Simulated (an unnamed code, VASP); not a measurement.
# Cross-check of SnO2 between VASP and the unnamed code, part 2 of 2

One calculation is typed for both programs; each brings its own data sets. How far apart do they land? The cell is taken from a series of runs on this material, whose earlier steps may have relaxed, scaled, displaced or heated it; both programs get it as it stands. Other levels of theory on this material are compared in a session of their own.

VASP 6.6.1 and the unnamed code.

So far: The starting structure; the unnamed code: zone-centre phonons, PBE.

## (3) VASP: zone-centre phonons, PBE

Level of this step: PBE; plane waves and PAW (Sn_d, O) (VASP).

The same cell, functional and mesh now go to VASP, with its own data sets.

Lines of VASP's logs that name or quote its potential files are left out.

Input file INCAR:

```
SYSTEM = SnO2
PREC = Accurate
ENCUT = 600
EDIFF = 1E-08
NELM = 120
ISMEAR = 0
SIGMA = 0.01
LREAL = .FALSE.
ALGO = Normal
GGA = PE
NBANDS = 19
LORBIT = 11
LWAVE = .FALSE.
LCHARG = .FALSE.
ISIF = 2
LDIPOL = .TRUE.
IDIPOL = 3
DIPOL = 0.5 0.5 0.348
LVHAR = .TRUE.
IBRION = 8
LASPH = .TRUE.
GGA_COMPAT = .FALSE.
EFERMI = MIDGAP
NELMDL = -8
KPAR = 2
```

Input file POSCAR:

```
SnO2
1.0
    3.0083832406      0.0000000000      0.0000000000
   -1.5041916203      2.6053363107      0.0000000000
    0.0000000000      0.0000000000     28.7000000000
Sn O
1 2
Direct
    0.3333333333      0.6666666667      0.3484320557
    0.6666666667      0.3333333333      0.3916811968
    0.6666666667      0.3333333333      0.3051829146
```

Input file KPOINTS:

```
Automatic mesh
0
Gamma
12 12 1
0 0 0
```

PAW data sets: Sn_d and O (PBE family, release 64).

Launch:

```
mpirun -np 2 vasp_std
```

Numbers of over 12 decimals in the logs are rounded to 6 here.

The log of the run:

```text
[banner, memory and clock lines left out]
running    2 mpi-ranks, on    1 nodes
 distrk:  each k-point on    1 cores,    2 groups
 distr:  one band on    1 cores,    1 groups

 POSCAR found type information on POSCAR SnO
 POSCAR found :  2 types and       3 ions
 LDA part: xc-table for (Slater+PW92), standard interpolation
 POSCAR, INCAR and KPOINTS ok, starting setup
 FFT: planning ... GRIDC
 FFT: planning ... GRID_SOFT
 FFT: planning ... GRID
 WAVECAR not read
 entering main loop
       N       E                     dE             d eps       ncg     rms          rms(c)
DAV:   1     0.257349120868E+03    0.25735E+03   -0.12407E+04   802   0.126E+03
DAV:   2     0.162729101503E+02   -0.24108E+03   -0.23312E+03   999   0.296E+02
DAV:   3    -0.184604530218E+02   -0.34733E+02   -0.34074E+02   889   0.135E+02
DAV:   4    -0.195175902079E+02   -0.10571E+01   -0.10565E+01  1024   0.283E+01
DAV:   5    -0.195341421344E+02   -0.16552E-01   -0.16551E-01   944   0.347E+00
DAV:   6    -0.195349394344E+02   -0.79730E-03   -0.79729E-03  1030   0.707E-01
DAV:   7    -0.195349617139E+02   -0.22279E-04   -0.22279E-04  1032   0.919E-02
DAV:   8    -0.195349619190E+02   -0.20516E-06   -0.20513E-06  1011   0.986E-03    0.104E+01
DAV:   9    -0.166443640327E+02    0.28906E+01   -0.14122E+01  1073   0.657E+01    0.442E+00
DAV:  10    -0.166492556008E+02   -0.48916E-02   -0.10193E+00   781   0.786E+00    0.221E+00
DAV:  11    -0.166208424562E+02    0.28413E-01   -0.12725E-01   993   0.307E+00    0.738E-01
DAV:  12    -0.166154371734E+02    0.54053E-02   -0.18011E-02  1202   0.202E+00    0.131E-01
DAV:  13    -0.166160891105E+02   -0.65194E-03   -0.25742E-03   937   0.498E-01    0.512E-02
DAV:  14    -0.166161460904E+02   -0.56980E-04   -0.38332E-04  1185   0.263E-01    0.159E-02
[...]
DAV:  21    -0.166164295219E+02   -0.23791E-05   -0.66013E-08   763   0.162E-03    0.221E-04
DAV:  22    -0.166164298870E+02   -0.36503E-06   -0.88099E-09   817   0.896E-04    0.102E-04
DAV:  23    -0.166164300364E+02   -0.14947E-06   -0.26954E-09   749   0.313E-04    0.665E-05
DAV:  24    -0.166164301173E+02   -0.80840E-07   -0.75861E-10   739   0.220E-04    0.325E-05
DAV:  25    -0.166164301880E+02   -0.70735E-07   -0.64555E-10   741   0.290E-04    0.757E-05
DAV:  26    -0.166164302209E+02   -0.32874E-07   -0.29914E-10   695   0.240E-04    0.153E-05
DAV:  27    -0.166164302363E+02   -0.15463E-07    0.33996E-12   687   0.108E-04    0.563E-06
DAV:  28    -0.166164302432E+02   -0.69053E-08    0.27786E-11   643   0.662E-05
   1 F= -.16616430E+02 E0= -.16616430E+02  d E =0.000000E+00
 Linear response reoptimize wavefunctions to high precision
DAV:   1    -0.166164302477E+02   -0.44347E-08    0.29658E-11   684   0.373E-05
DAV:   2    -0.166164302477E+02   -0.29104E-10    0.43802E-11   720   0.183E-05
 Linear response DOF=           4
 Linear response progress:
  Degree of freedom:   1/  4
       N       E                     dE             d eps       ncg     rms          rms(c)
RMM:   1    -0.196211472359E+00   -0.19621E+00    0.21415E+00  3559   0.187E+01
RMM:   2    -0.202453305839E+00   -0.62418E-02   -0.17693E-02  5100   0.113E+00    0.924E-02
RMM:   3    -0.202231448883E+00    0.22186E-03   -0.14084E-03  5185   0.278E-01    0.516E-02
RMM:   4    -0.201887029147E+00    0.34442E-03   -0.13734E-04  5385   0.895E-02    0.273E-02
RMM:   5    -0.201691271623E+00    0.19576E-03   -0.28503E-05  5409   0.399E-02    0.596E-03
RMM:   6    -0.201693811379E+00   -0.25398E-05   -0.35619E-06  5943   0.138E-02    0.288E-03
RMM:   7    -0.201704162932E+00   -0.10352E-04   -0.24617E-06  5768   0.511E-03    0.352E-04
RMM:   8    -0.201703361153E+00    0.80178E-06    0.15196E-06  5979   0.194E-03    0.282E-04
RMM:   9    -0.201705398690E+00   -0.20375E-05    0.36699E-07  5947   0.854E-04    0.214E-05
RMM:  10    -0.201705403424E+00   -0.47334E-08    0.26821E-07  6256   0.356E-04    0.174E-05
RMM:  11    -0.201705443296E+00   -0.39872E-07    0.15514E-07  6197   0.167E-04    0.631E-06
RMM:  12    -0.201705461930E+00   -0.18635E-07    0.84233E-08  6062   0.869E-05    0.363E-06
RMM:  13    -0.201705471241E+00   -0.93105E-08    0.27736E-08  5899   0.498E-05    0.194E-06
 first order change of Fermi-energy   0.63868E-05
 force on displaced ion       1 direction 1 : -12.420   0.000   0.000
 Linear response progress:
  Degree of freedom:   2/  4
       N       E                     dE             d eps       ncg     rms          rms(c)
RMM:   1    -0.265225891292E+00   -0.26523E+00    0.29838E+00  1058   0.204E+01
RMM:   2    -0.259594466676E+00    0.56314E-02   -0.37897E-02  1393   0.157E+00    0.615E-01
RMM:   3    -0.249514113707E+00    0.10080E-01   -0.54271E-02  1337   0.132E+00    0.879E-01
RMM:   4    -0.236973313393E+00    0.12541E-01   -0.10334E-02  1389   0.723E-01    0.276E-01
RMM:   5    -0.233359391312E+00    0.36139E-02   -0.15286E-02  1433   0.727E-01    0.763E-02
RMM:   6    -0.233555747653E+00   -0.19636E-03   -0.10915E-03  1447   0.203E-01    0.442E-02
RMM:   7    -0.233448507734E+00    0.10724E-03   -0.53156E-04  1367   0.102E-01    0.124E-02
RMM:   8    -0.233465195572E+00   -0.16688E-04   -0.48165E-05  1499   0.365E-02    0.634E-03
RMM:   9    -0.233578128886E+00   -0.11293E-03   -0.52072E-05  1362   0.243E-02    0.303E-03
RMM:  10    -0.233601478560E+00   -0.23350E-04    0.12582E-07  1455   0.824E-03    0.266E-03
RMM:  11    -0.233655513446E+00   -0.54035E-04   -0.91142E-06  1334   0.881E-03    0.750E-04
RMM:  12    -0.233655145875E+00    0.36757E-06   -0.41266E-06  1472   0.375E-03    0.924E-04
RMM:  13    -0.233654232471E+00    0.91340E-06   -0.40430E-07  1407   0.254E-03    0.300E-04
RMM:  14    -0.233645499403E+00    0.87331E-05   -0.16496E-06  1473   0.155E-03    0.261E-04
RMM:  15    -0.233639432112E+00    0.60673E-05   -0.24827E-07  1428   0.746E-04    0.101E-04
RMM:  16    -0.233633766164E+00    0.56659E-05    0.56790E-07  1433   0.448E-04    0.826E-05
RMM:  17    -0.233632723055E+00    0.10431E-05   -0.51681E-07  1520   0.163E-04    0.444E-05
RMM:  18    -0.233631767104E+00    0.95595E-06    0.43551E-08  1433   0.161E-04    0.655E-06
RMM:  19    -0.233631545039E+00    0.22207E-06   -0.10322E-07  1491   0.635E-05    0.432E-06
RMM:  20    -0.233631359802E+00    0.18524E-06    0.74138E-08  1391   0.565E-05    0.121E-06
RMM:  21    -0.233631360257E+00   -0.45450E-09   -0.14411E-08  1453   0.171E-05    0.979E-07
 first order change of Fermi-energy   0.13794E+00
 force on displaced ion       1 direction 3 :   0.000  -0.000 -23.196
 Linear response progress:
  Degree of freedom:   3/  4
       N       E                     dE             d eps       ncg     rms          rms(c)
RMM:   1    -0.364943328659E+00   -0.36494E+00    0.22818E-01  5981   0.396E+00
RMM:   2    -0.352878549142E+00    0.12065E-01   -0.91733E-03  4700   0.115E+00    0.169E-01
RMM:   3    -0.354815955283E+00   -0.19374E-02   -0.14033E-03  5025   0.302E-01    0.927E-02
RMM:   4    -0.356466175079E+00   -0.16502E-02   -0.40899E-04  4798   0.157E-01    0.158E-02
RMM:   5    -0.356452133624E+00    0.14041E-04   -0.37156E-05  5437   0.433E-02    0.679E-03
RMM:   6    -0.356357917424E+00    0.94216E-04   -0.83579E-06  5585   0.186E-02    0.162E-03
RMM:   7    -0.356377433682E+00   -0.19516E-04   -0.11177E-06  5677   0.587E-03    0.821E-04
RMM:   8    -0.356373473379E+00    0.39603E-05    0.19481E-07  5725   0.225E-03    0.140E-04
RMM:   9    -0.356373470417E+00    0.29615E-08    0.28332E-07  5981   0.873E-04    0.912E-05
RMM:  10    -0.356373896894E+00   -0.42648E-06    0.13661E-07  5773   0.348E-04    0.236E-05
RMM:  11    -0.356374234511E+00   -0.33762E-06    0.64687E-08  6061   0.140E-04    0.418E-06
RMM:  12    -0.356374330945E+00   -0.96434E-07    0.20981E-08  6102   0.620E-05    0.297E-06
RMM:  13    -0.356374301202E+00    0.29743E-07    0.19103E-08  5768   0.280E-05    0.721E-07
RMM:  14    -0.356374309654E+00   -0.84517E-08    0.10633E-09  5182   0.153E-05    0.363E-07
 first order change of Fermi-energy  -0.88915E-04
 force on displaced ion       2 direction 1 :  -3.853  -0.000  -0.001
 Linear response progress:
  Degree of freedom:   4/  4
       N       E                     dE             d eps       ncg     rms          rms(c)
RMM:   1    -0.415617439840E+00   -0.41562E+00    0.33581E-01  1657   0.473E+00
RMM:   2    -0.393554244365E+00    0.22063E-01   -0.27836E-02  1399   0.130E+00    0.399E-01
RMM:   3    -0.394190165493E+00   -0.63592E-03   -0.16795E-02  1347   0.757E-01    0.361E-01
RMM:   4    -0.391933081389E+00    0.22571E-02   -0.31870E-03  1295   0.360E-01    0.631E-02
RMM:   5    -0.392448726640E+00   -0.51565E-03   -0.18481E-04  1350   0.102E-01    0.256E-02
RMM:   6    -0.392726355794E+00   -0.27763E-03   -0.40842E-05  1446   0.421E-02    0.896E-03
RMM:   7    -0.392747948854E+00   -0.21593E-04   -0.55656E-06  1328   0.169E-02    0.277E-03
RMM:   8    -0.392773625735E+00   -0.25677E-04   -0.11082E-06  1438   0.640E-03    0.140E-03
RMM:   9    -0.392838893477E+00   -0.65268E-04   -0.24222E-06  1339   0.569E-03    0.768E-04
RMM:  10    -0.392848689424E+00   -0.97959E-05   -0.45449E-07  1414   0.244E-03    0.349E-04
RMM:  11    -0.392858466519E+00   -0.97771E-05   -0.52380E-07  1380   0.180E-03    0.210E-04
RMM:  12    -0.392858187671E+00    0.27885E-06    0.53560E-07  1395   0.987E-04    0.109E-04
RMM:  13    -0.392856352294E+00    0.18354E-05   -0.48991E-07  1512   0.649E-04    0.546E-05
RMM:  14    -0.392854181466E+00    0.21708E-05    0.14476E-07  1401   0.330E-04    0.297E-05
RMM:  15    -0.392852437398E+00    0.17441E-05   -0.10617E-07  1478   0.160E-04    0.176E-05
RMM:  16    -0.392850817719E+00    0.16197E-05    0.17860E-08  1445   0.143E-04    0.935E-06
RMM:  17    -0.392850140736E+00    0.67698E-06    0.89829E-08  1429   0.918E-05    0.472E-06
RMM:  18    -0.392849888478E+00    0.25226E-06    0.94585E-08  1474   0.528E-05    0.276E-06
RMM:  19    -0.392849816624E+00    0.71855E-07   -0.19739E-08  1436   0.348E-05    0.125E-06
RMM:  20    -0.392849826130E+00   -0.95064E-08    0.28681E-08  1491   0.185E-05    0.836E-07
 first order change of Fermi-energy  -0.86992E+00
 force on displaced ion       2 direction 3 :  -0.000   0.000 -20.030
 Linear response finished
```

Hardware: 2 MPI ranks of Intel Xeon Platinum 8375C at 2.90GHz (Ice Lake), shared host.

OUTCAR, selected parts (step 3):

```text
ion  position               nearest neighbor table
   1  0.333  0.667  0.348-   2 2.13   3 2.13   2 2.13   3 2.13   2 2.13   3 2.13
   2  0.667  0.333  0.392-   1 2.13   1 2.13   1 2.13
   3  0.667  0.333  0.305-   1 2.13   1 2.13   1 2.13

  LATTYP: Found a hexagonal cell.
 ALAT       =     3.0083832406
 C/A-ratio  =     9.5400079394

 Subroutine GETGRP returns: Found 12 space group operations
 (whereof  6 operations were pure point group operations)

The static configuration has the point symmetry C_3v.
 The point group associated with its full space group is D_3h.

 Found     19 irreducible k-points:

   k-points           NKPTS =     19   k-points in BZ     NKDIM =     19   number of bands    NBANDS=     19

   dimension x,y,z NGX =    24 NGY =   24 NGZ =  240
   dimension x,y,z NGXF=    48 NGYF=   48 NGZF=  480

   ENCUT  =  600.0 eV  44.10 Ry    6.64 a.u.   6.01  6.01 57.32*2*pi/ulx,y,z

   NELECT =      26.0000    total number of electrons

 k-points in reciprocal lattice and weights: Automatic mesh
   0.00000000  0.00000000  0.00000000       0.007
   0.08333333  0.00000000  0.00000000       0.042
   0.16666667 -0.00000000  0.00000000       0.042
   0.25000000  0.00000000  0.00000000       0.042
   0.33333333  0.00000000  0.00000000       0.042
   0.41666667 -0.00000000  0.00000000       0.042
   0.50000000  0.00000000  0.00000000       0.021
   0.08333333  0.08333333  0.00000000       0.042
   0.16666667  0.08333333  0.00000000       0.083
[...]
0.33333333  0.25000000  0.00000000       0.083
   0.33333333  0.33333333  0.00000000       0.014

 dipolmoment           0.000000      0.000000      0.000000 electrons x Angstroem

 average (electrostatic) potential at core
       1-112.2686       2 -80.2852       3 -80.2852

  Total        3.6140398      3.6140398      0.1241325      0.0000000      0.0000000      0.0000000
  in kB       25.7409556     25.7409556      0.8841320      0.0000000      0.0000000      0.0000000
  external PRESSURE =      17.4553477 kB  Pullay stress =       0.0000000 kB

  energy-cutoff  :      600.00
  volume of cell :      224.95
      direct lattice vectors                 reciprocal lattice vectors
     3.008383241  0.000000000  0.000000000     0.332404458  0.191913803  0.000000000
    -1.504191620  2.605336311  0.000000000     0.000000000  0.383827606  0.000000000
     0.000000000  0.000000000 28.700000000     0.000000000  0.000000000  0.034843206

 POSITION                                       TOTAL-FORCE (eV/Angst)
 -----------------------------------------------------------------------------------
     -0.00000      1.73689     10.00000         0.000000     -0.000000      0.000000
      1.50419      0.86845     11.24125        -0.000000      0.000000      0.082579
      1.50419      0.86845      8.75875        -0.000000      0.000000     -0.082579
 -----------------------------------------------------------------------------------
    total drift:                               -0.000001     -0.000000      0.000108

 Eigenvectors and eigenvalues of the dynamical matrix
 ----------------------------------------------------

   1 f  =   18.824950 THz   118.280648 2PiTHz  627.932737 cm-1    77.853702 meV
             X         Y         Z           dx          dy          dz
     -0.000000  1.736891 10.000000    -0.000000   -0.000000   -0.000000
      1.504192  0.868445 11.241250     0.000000    0.000000   -0.707107
      1.504192  0.868445  8.758750     0.000000    0.000000    0.707107

   2 f  =   17.513352 THz   110.039635 2PiTHz  584.182536 cm-1    72.429371 meV
             X         Y         Z           dx          dy          dz
     -0.000000  1.736891 10.000000    -0.000000   -0.000000    0.399491
      1.504192  0.868445 11.241250     0.000000    0.000000   -0.648231
      1.504192  0.868445  8.758750     0.000000    0.000000   -0.648231

   3 f  =   10.980174 THz    68.990470 2PiTHz  366.259189 cm-1    45.410332 meV
             X         Y         Z           dx          dy          dz
     -0.000000  1.736891 10.000000    -0.000005    0.460525   -0.000000
      1.504192  0.868445 11.241250     0.000006   -0.627661   -0.000000
      1.504192  0.868445  8.758750     0.000006   -0.627661   -0.000000

   4 f  =   10.980174 THz    68.990470 2PiTHz  366.259189 cm-1    45.410332 meV
             X         Y         Z           dx          dy          dz
     -0.000000  1.736891 10.000000    -0.460525   -0.000005    0.000000
      1.504192  0.868445 11.241250     0.627661    0.000006    0.000000
      1.504192  0.868445  8.758750     0.627661    0.000006    0.000000

   5 f  =    4.764468 THz    29.936036 2PiTHz  158.925548 cm-1    19.704248 meV
             X         Y         Z           dx          dy          dz
     -0.000000  1.736891 10.000000    -0.000000   -0.000000    0.000000
      1.504192  0.868445 11.241250    -0.000031   -0.707107    0.000000
      1.504192  0.868445  8.758750     0.000031    0.707107    0.000000

   6 f  =    4.764468 THz    29.936036 2PiTHz  158.925548 cm-1    19.704248 meV
             X         Y         Z           dx          dy          dz
     -0.000000  1.736891 10.000000     0.000000    0.000000    0.000000
      1.504192  0.868445 11.241250    -0.707107    0.000031    0.000000
      1.504192  0.868445  8.758750     0.707107   -0.000031    0.000000

   7 f/i=    0.003284 THz     0.020636 2PiTHz    0.109555 cm-1     0.013583 meV
             X         Y         Z           dx          dy          dz
     -0.000000  1.736891 10.000000    -0.882776   -0.092855   -0.000000
      1.504192  0.868445 11.241250    -0.323854   -0.034065   -0.000000
      1.504192  0.868445  8.758750    -0.323854   -0.034065   -0.000000

   8 f/i=    0.003284 THz     0.020636 2PiTHz    0.109555 cm-1     0.013583 meV
             X         Y         Z           dx          dy          dz
     -0.000000  1.736891 10.000000    -0.092855    0.882776    0.000000
      1.504192  0.868445 11.241250    -0.034065    0.323854    0.000000
      1.504192  0.868445  8.758750    -0.034065    0.323854    0.000000

   9 f/i=    1.191430 THz     7.485973 2PiTHz   39.741814 cm-1     4.927355 meV
             X         Y         Z           dx          dy          dz
     -0.000000  1.736891 10.000000    -0.000000   -0.000000    0.916737
      1.504192  0.868445 11.241250    -0.000000   -0.000000    0.282482
      1.504192  0.868445  8.758750    -0.000000   -0.000000    0.282482

 ELASTIC MODULI CONTR FROM IONIC RELAXATION (kBar)
 Direction    XX          YY          ZZ          XY          YZ          ZX
 --------------------------------------------------------------------------------
 XX         -51.5026     -5.6363   -126.4549     -0.0000      0.0000      0.0000
 YY          -5.6363    -51.5026   -126.4549      0.0000     -0.0000     -0.0000
 ZZ        -126.4549   -126.4549   -559.7179      0.0000     -0.0000      0.0000
 XY          -0.0000      0.0000      0.0000    -22.9331      0.0000     -0.0000
 YZ           0.0000     -0.0000     -0.0000      0.0000    -69.1978     -0.0000
 ZX           0.0000     -0.0000      0.0000     -0.0000     -0.0000     -6.4081
 --------------------------------------------------------------------------------

 vacuum level on the upper side and lower side of the slab         2.333         2.333
```

Energies printed during the response cycles are not total energies of the cell.

## (4) Comparison

Known differences besides the potentials themselves: fixed occupations in the unnamed code, narrow Gaussian smearing in VASP; the unnamed code cuts the interaction across the vacuum, VASP repeats the sheet with a dipole correction (LDIPOL); the cutoff is 420 eV in the unnamed code and 600 eV in VASP. Total energies have different zeros and are not compared.

The two programs side by side:

| quantity | unnamed code | VASP | difference |
| --- | --- | --- | --- |
| frequency 1 of the sorted lists (cm⁻¹) | 0.0 | -39.7 | +39.7 |

That frequency is where the two lists differ most. Here are all the zone-centre modes by rising frequency (cm⁻¹; imaginary ones negative). Three are rigid translations and should lie at zero:

| program | modes |
| --- | --- |
| unnamed code | 0.0, 0.0, 0.0, 149.6, 149.6, 361.5, 361.5, 556.6, 626.6 |
| VASP | -39.7, -0.1, -0.1, 158.9, 158.9, 366.3, 366.3, 584.2, 627.9 |

Not compared: the zone-centre modes one by one (VASP has an acoustic mode far from zero). Where the cell holds vacuum, a pressure given here is an average over it and none of the material.

## (5) What came out

```
difference in frequency 1 of the sorted lists (zone-centre phonons, PBE) : 40 cm⁻¹
```

**Reading.** The difference in frequency 1 of the sorted lists is 40 cm⁻¹ (zone-centre phonons, PBE). What causes the difference of the zone-centre phonons, PBE pair stays open here. 5 further pairs of this series are not shown here. Such differences can come from data sets, numerical settings and the points named under the comparisons, not from the functional's error against experiment.

## Going back: the dipole correction in a response run

The input of VASP's phonon run in step 3 combines linear response (IBRION = 8) with the dipole correction (LDIPOL). VASP doesn't warn of that, but in this version the combination can spoil the modes that move atoms along the normal. The modes show it: a free slab can be moved in any direction at no cost, so three of them must be zero, yet only two lie within 10 cm⁻¹ of zero.

The rerun leaves the dipole correction out. Changes to INCAR:

```diff
-LDIPOL = .TRUE.
-IDIPOL = 3
-DIPOL = 0.5 0.5 0.348
-LVHAR = .TRUE.
-KPAR = 2
+KPAR = 4
```

KPAR shares the k points among the ranks. The runs side by side:

| run | LDIPOL |
| --- | --- |
| first run | on |
| rerun | off |
| finite displacements | on |

The modes in cm⁻¹, with imaginary ones negative and each column sorted, so that a row need not be the same vibration throughout:

| no. | first run | rerun | finite displacements | unnamed code, unchanged |
| --- | --- | --- | --- | --- |
| 1 | -39.7 | -0.1 | -0.1 | 0.0 |
| 2 | -0.1 | -0.1 | -0.1 | 0.0 |
| 3 | -0.1 | 0.0 | 0.0 | 0.0 |
| 4 | 158.9 | 158.9 | 157.5 | 149.6 |
| 5 | 158.9 | 158.9 | 157.5 | 149.6 |
| 6 | 366.3 | 366.3 | 366.2 | 361.5 |
| 7 | 366.3 | 366.3 | 366.2 | 361.5 |
| 8 | 584.2 | 555.3 | 558.0 | 556.6 |
| 9 | 627.9 | 627.1 | 627.3 | 626.6 |

Finite displacements (IBRION = 6) are an independent check, and do work with the dipole correction. Row by row, the rerun and that check differ by at most 2.8 cm⁻¹. Differences are taken before rounding. The first run was on 2 MPI ranks of Intel Xeon Platinum 8375C at 2.90GHz (Ice Lake), shared host. The new runs used another build of VASP 6.6.1, on 4 MPI ranks of AMD EPYC (Zen 3) in a virtual machine, shared host.

Row by row, the first run and the rerun differ most at no. 1 (-39.7 against -0.1 cm⁻¹) and no. 8 (584.2 against 555.3 cm⁻¹). Row by row, the rerun and the unnamed code differ most at no. 4 (158.9 against 149.6 cm⁻¹) and no. 5 (158.9 against 149.6 cm⁻¹). These values supersede the first ones. Other numbers and conclusions above still rest on the first settings, and may be off too.

[Lines on the potential files, build, host, timing and source positions are cut from VASP's logs without a mark.]

[Logs are printed without paths, hosts, clocks, repeated set-up lines and the standing remarks that a program may print on its own settings, such as how far it seeks lower states.]

[Hosts, paths, dates, database ids (printed as entryN), source tags and the programs' standing remarks are cut or masked in the printed files.]

[VASP runs that did not converge can be left out without a line of their own.]
